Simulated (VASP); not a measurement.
# Eu3Si (Pm-3m) in VASP: a series of runs, part 2 of 2

VASP 6.6.1. Earlier steps stand in the parts before.

## 3. Single point, PBE+U, collinear spin (30.01 Å³/atom)

This run uses another cell than the first one, of 30.01 Å³/atom.

Contents of INCAR:

```
PREC = Accurate
ENCUT = 520
EDIFF = 1E-6
ISMEAR = 0
SIGMA = 0.05
LREAL = F
LASPH = T
NELM = 150
ALGO = Normal
ISIF = 2
LWAVE = F
LCHARG = F
ISPIN = 2
MAGMOM = 7.8 7.8 7.8 -0.19
LORBIT = 11
LMAXMIX = 6
LDAU = T
LDAUTYPE = 2
LDAUL = 3 -1
LDAUU = 6 0
LDAUJ = 0 0
LDAUPRINT = 1
GGA = PE
NBANDS = 40
```

Contents of KPOINTS:

```
regular mesh
0
Gamma
  6 6 6
```

Contents of POSCAR:

```
Eu3Si
1.0
    4.9330373998      0.0000000000      0.0000000000
    0.0000000000      4.9330373998      0.0000000000
    0.0000000000      0.0000000000      4.9330373998
Eu Si
3 1
Direct
    0.0000000000      0.5000000000      0.5000000000
    0.5000000000      0.5000000000      0.0000000000
    0.5000000000      0.0000000000      0.5000000000
    0.0000000000      0.0000000000      0.0000000000
```

Potentials or basis: VASP PAW PBE potentials, release 64 (Eu, Si).

Launch:

```console
$ cat potpaw_PBE.64/Eu/POTCAR potpaw_PBE.64/Si/POTCAR > POTCAR
$ mpirun -np 1 vasp_std > vasp.out
```

OUTCAR:

```text
PREC = Accurate
   ENCUT = 520
   EDIFF = 1E-6
   ISMEAR = 0
   LREAL = F
   LASPH = T
   NELM = 150
   ISIF = 2
   ISPIN = 2
   LORBIT = 11
   GGA = PE

 ion  position               nearest neighbor table
   1  0.000  0.500  0.500-   2 3.49   3 3.49   2 3.49   3 3.49   2 3.49   3 3.49   2 3.49   3 3.49

   2  0.500  0.500  0.000-   1 3.49   3 3.49   1 3.49   3 3.49   3 3.49   3 3.49   1 3.49   1 3.49

   3  0.500  0.000  0.500-   1 3.49   2 3.49   2 3.49   1 3.49   2 3.49   2 3.49   1 3.49   1 3.49

   4  0.000  0.000  0.000-

  LATTYP: Found a simple cubic cell.
 ALAT       =     4.9330373998

  Lattice vectors:

 A1 = (   4.9330373998,   0.0000000000,   0.0000000000)
 A2 = (   0.0000000000,   4.9330373998,   0.0000000000)
 A3 = (   0.0000000000,   0.0000000000,   4.9330373998)
[... 2008 lines left out ...]

------------------------ aborting loop because EDIFF is reached ----------------------------------------

  FORCE on cell =-STRESS in cart. coord.  units (eV):
  Direction    XX          YY          ZZ          XY          YZ          ZX
  --------------------------------------------------------------------------------------
  -------------------------------------------------------------------------------------
  Total        0.8526528      0.8526528      0.8526528      0.0000000      0.0000000     -0.0000000
  in kB       11.3799292     11.3799292     11.3799292      0.0000000      0.0000000     -0.0000000
  external PRESSURE =      11.3799292 kB  Pullay stress =       0.0000000 kB

 VOLUME and BASIS-vectors are now :
 -----------------------------------------------------------------------------
  energy-cutoff  :      520.00
  volume of cell :      120.04
      direct lattice vectors                 reciprocal lattice vectors
     4.933037400  0.000000000  0.000000000     0.202714863  0.000000000  0.000000000
     0.000000000  4.933037400  0.000000000     0.000000000  0.202714863  0.000000000
     0.000000000  0.000000000  4.933037400     0.000000000  0.000000000  0.202714863

 POSITION                                       TOTAL-FORCE (eV/Angst)
 -----------------------------------------------------------------------------------
      0.00000      2.46652      2.46652         0.000000      0.000000      0.000000
      2.46652      2.46652      0.00000         0.000000      0.000000      0.000000
      2.46652      0.00000      2.46652         0.000000      0.000000      0.000000
      0.00000      0.00000      0.00000         0.000000      0.000000      0.000000
 -----------------------------------------------------------------------------------
    total drift:                               -0.000000     -0.000000     -0.000000

  FREE ENERGIE OF THE ION-ELECTRON SYSTEM (eV)
  ---------------------------------------------------
  free  energy   TOTEN  =       -38.2043591026 eV

  energy  without entropy=      -38.2015823344  energy(sigma->0) =      -38.20297072

 total charge

# of ion       s       p       d       f       tot
--------------------------------------------------
    1        2.068   5.741   0.334   6.795  14.939
    2        2.068   5.741   0.334   6.795  14.939
    3        2.068   5.741   0.334   6.795  14.939
    4        0.766   0.802   0.000   0.000   1.568
--------------------------------------------------
tot          6.971  18.027   1.001  20.386  46.385

 magnetization (x)

# of ion       s       p       d       f       tot
--------------------------------------------------
    1        0.003  -0.103   0.117   6.789   6.805
    2        0.003  -0.103   0.117   6.789   6.805
    3        0.003  -0.103   0.117   6.789   6.805
    4       -0.016  -0.076   0.000   0.000  -0.091
--------------------------------------------------
tot         -0.008  -0.386   0.352  20.366  20.325
```

stdout:

```text
POSCAR found type information on POSCAR EuSi
 POSCAR found :  2 types and       4 ions
 scaLAPACK will be used
 LDA part: xc-table for (Slater+PW92), standard interpolation
 POSCAR, INCAR and KPOINTS ok, starting setup
 FFT: planning ... GRIDC
[... 17 lines left out ...]
|     is unoccupied at all k-points. It is always recommended to include      |
|     a few unoccupied bands to accelerate the convergence of                 |
|     molecular-dynamics runs (even for insulators or semiconductors),        |
|     since the presence of unoccupied bands improves wavefunction            |
|     prediction and helps to suppress 'band-crossings'.                      |
|                                                                             |
 -----------------------------------------------------------------------------
```

It took 7 min on 1 thread of Intel Xeon Platinum 8488C (Sapphire Rapids), shared host; peak memory 0.38 GiB.

What came out:

| Item | Value |
| --- | --- |
| Free energy | -38.2044 eV |
| Pressure | 1.1 GPa |
| Net moment | 21.70 μB per cell |
| Site moments | Eu +6.80; Si -0.09 μB |
| Valence electrons inside the program's atomic spheres | Eu 14.94; Si 1.57 |

Eigenvalues of the final occupation matrices:
```
    site  spin  trace                         eigenvalues
site 1 f     1   6.80  0.97 0.97 0.97 0.97 0.97 0.97 0.97
site 1 f     2   0.00  0.00 0.00 0.00 0.00 0.00 0.00 0.00
site 2 f     1   6.80  0.97 0.97 0.97 0.97 0.97 0.97 0.97
site 2 f     2   0.00  0.00 0.00 0.00 0.00 0.00 0.00 0.00
site 3 f     1   6.80  0.97 0.97 0.97 0.97 0.97 0.97 0.97
site 3 f     2   0.00  0.00 0.00 0.00 0.00 0.00 0.00 0.00
```

Caveat: the highest band isn't always empty, so the run may have too few bands; spin-orbit coupling is left out, which moves the levels of the heavy elements.

A closer look at the VASP input:

There is a warning in the output of one of the VASP runs behind these results (Eu3Si, PBE+U, 6×6×6 mesh):

```
Your highest band is occupied at some k-points! Unless you are
performing a calculation for an insulator or semiconductor, without
unoccupied bands, you have included TOO FEW BANDS!! Please increase
the parameter NBANDS in file INCAR to ensure that the highest band
is unoccupied at all k-points. It is always recommended to include
a few unoccupied bands to accelerate the convergence of
molecular-dynamics runs (even for insulators or semiconductors),
since the presence of unoccupied bands improves wavefunction
prediction and helps to suppress 'band-crossings'.
```

With 40 bands the highest one wasn't always empty. A run without an empty band can't tell whether further states should be occupied, and if they should, its results are off.

So the calculation was run again with this line in the INCAR, all else as before:

```
NBANDS = 56
```

The warning no longer appears.

|  | first run | second run |
| --- | --- | --- |
| energy per atom, σ → 0 (eV) | -9.5507 | -9.5507 |
| pressure (GPa) | 1.14 | 1.18 |
| size of the cell's net moment (μB) | 21.70 | 21.70 |

Here the values hardly move, which could only be known by checking.

Both runs used VASP 6.6.1, the later one in a build with local bug fixes. The second took 228 s on one core of an Intel Xeon 6975P-C, on a shared host.
